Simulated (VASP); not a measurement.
Wanted: the native input for a VASP 6.6.1 run.

```
Task                            : G0W0 quasiparticle levels
Functional                      : PBE
Potentials or basis             : VASP PAW PBE potentials, release 64 (Sr_sv_GW, Ti_sv_GW, O_GW)
Cutoff                          : 500 eV
k mesh                          : 2 × 2 × 2
Occupations                     : gaussian, width 0.01 eV
Spin                            : no spin polarisation
Dipole correction               : no
GW scheme                       : G0W0
GW iterations                   : 1
Cutoff of the response function : 200
Frequency points                : 48
Empty bands                     : 1144
Further INCAR settings          : ALGO = EVGW0; EDIFF = 1e-08; NBANDS = 1164
```

SrTiO3:

```
Sr Ti O
1.0
     3.90500    0.00000    0.00000
     0.00000    3.90500    0.00000
     0.00000    0.00000    3.90500
Sr Ti O
1 1 3
Direct
  0.00000 0.00000 0.00000
  0.50000 0.50000 0.50000
  0.50000 0.50000 0.00000
  0.50000 0.00000 0.50000
  0.00000 0.50000 0.50000
```

The input as run:

POSCAR

```
SrTiO3
1.0
    3.9050000000      0.0000000000      0.0000000000
    0.0000000000      3.9050000000      0.0000000000
    0.0000000000      0.0000000000      3.9050000000
Sr Ti O
1 1 3
Direct
    0.0000000000      0.0000000000      0.0000000000
    0.5000000000      0.5000000000      0.5000000000
    0.5000000000      0.5000000000      0.0000000000
    0.5000000000      0.0000000000      0.5000000000
    0.0000000000      0.5000000000      0.5000000000
```

INCAR.step1

```
SYSTEM = SrTiO3
PREC = Accurate
ENCUT = 500
EDIFF = 1E-8
ISMEAR = 0
SIGMA = 0.01
LREAL = .FALSE.
LASPH = .TRUE.
NELM = 80
ALGO = Normal
LWAVE = .TRUE.
LCHARG = .FALSE.
GGA = PE
```

INCAR.step2

```
SYSTEM = SrTiO3
PREC = Accurate
ENCUT = 500
EDIFF = 1E-8
ISMEAR = 0
SIGMA = 0.01
LREAL = .FALSE.
LASPH = .TRUE.
NELM = 1
ALGO = Exact
LWAVE = .TRUE.
LCHARG = .FALSE.
GGA = PE
NBANDS = 1164
LOPTICS = .TRUE.
ISTART = 1
```

INCAR.step3

```
SYSTEM = SrTiO3
PREC = Accurate
ENCUT = 500
EDIFF = 1E-8
ISMEAR = 0
SIGMA = 0.01
LREAL = .FALSE.
LASPH = .TRUE.
ALGO = EVGW0
LWAVE = .FALSE.
LCHARG = .FALSE.
GGA = PE
NELMGW = 1
NBANDS = 1164
ENCUTGW = 200
NOMEGA = 48
PRECFOCK = Fast
ISTART = 1
NBANDSGW = 28
```

KPOINTS

```
regular mesh
0
G
  2 2 2
  0 0 0
```

Potentials or basis: VASP PAW PBE potentials, release 64 (Sr_sv_GW, Ti_sv_GW, O_GW).

Launch:

```sh
$ cat potpaw_PBE.64/Sr_sv_GW/POTCAR potpaw_PBE.64/Ti_sv_GW/POTCAR potpaw_PBE.64/O_GW/POTCAR > POTCAR
$ cp INCAR.step1 INCAR
$ mpirun -np 1 vasp_std > vasp.out
$ cp INCAR.step2 INCAR
$ mpirun -np 1 vasp_std > vasp.out
$ cp INCAR.step3 INCAR
$ mpirun -np 1 vasp_std > vasp.out
```

It gave:

```
Quasiparticle gap                                   : 2.98 eV
Least direct quasiparticle gap                      : 3.43 eV
Band gap of the starting levels on the mesh         : 1.49 eV
Least direct gap of the starting levels on the mesh : 1.85 eV
```

Caveat: the k points lie up to 0.80 Å⁻¹ apart; screening cutoff and mesh are small and nothing is extrapolated, so the quasiparticle values aren't converged.

Wall time 5.1 min on 1 thread of Intel(R) Xeon(R) 6975P-C (Granite Rapids), on a shared host, peak memory 0.63 GiB.

Refining the calculation:

There is a warning in the output of the VASP run above:

```
Automatic setting of frequency mesh for GW failed. Frequency mesh
properly not suitable for determining QP energies. Consider
increasing number of kpoints.
```

The frequency grid, with NOMEGA = 48 and OMEGAMAX left to VASP, is too coarse for a Kohn–Sham gap of 1.49 eV. The warning speaks of k-points, but it appears when OMEGAMAX/NOMEGA is more than about half the Kohn–Sham gap, and a denser frequency grid ends it on the same k mesh.

The run was repeated with these lines in the INCAR, and nothing else changed:

```
NOMEGA = 96
OMEGAMAX = 30
```

The warning no longer appears. A third run, with NOMEGA = 192, tests whether that is enough.

|  | first run | second run | third run |
| --- | --- | --- | --- |
| quasiparticle gap (eV) | 2.98 | 2.75 | 2.65 |
| least direct quasiparticle gap (eV) | 3.43 | 3.19 | 3.09 |

The gap is not yet settled: the two finer grids differ by 0.10 eV. VASP's default broadening (CSHIFT) shrinks with the grid's spacing, so finer grids also sharpen the poles, and the three values, 2.65 to 2.98 eV, show the uncertainty from this source. The k mesh, the bands and the response cutoff are unchanged, so this says nothing about their convergence.

All runs used VASP 6.6.1, the later ones in a build with local bug fixes that don't change this comparison. The second took 11 min on one core of an Intel Xeon Platinum 8375C, on a shared host.
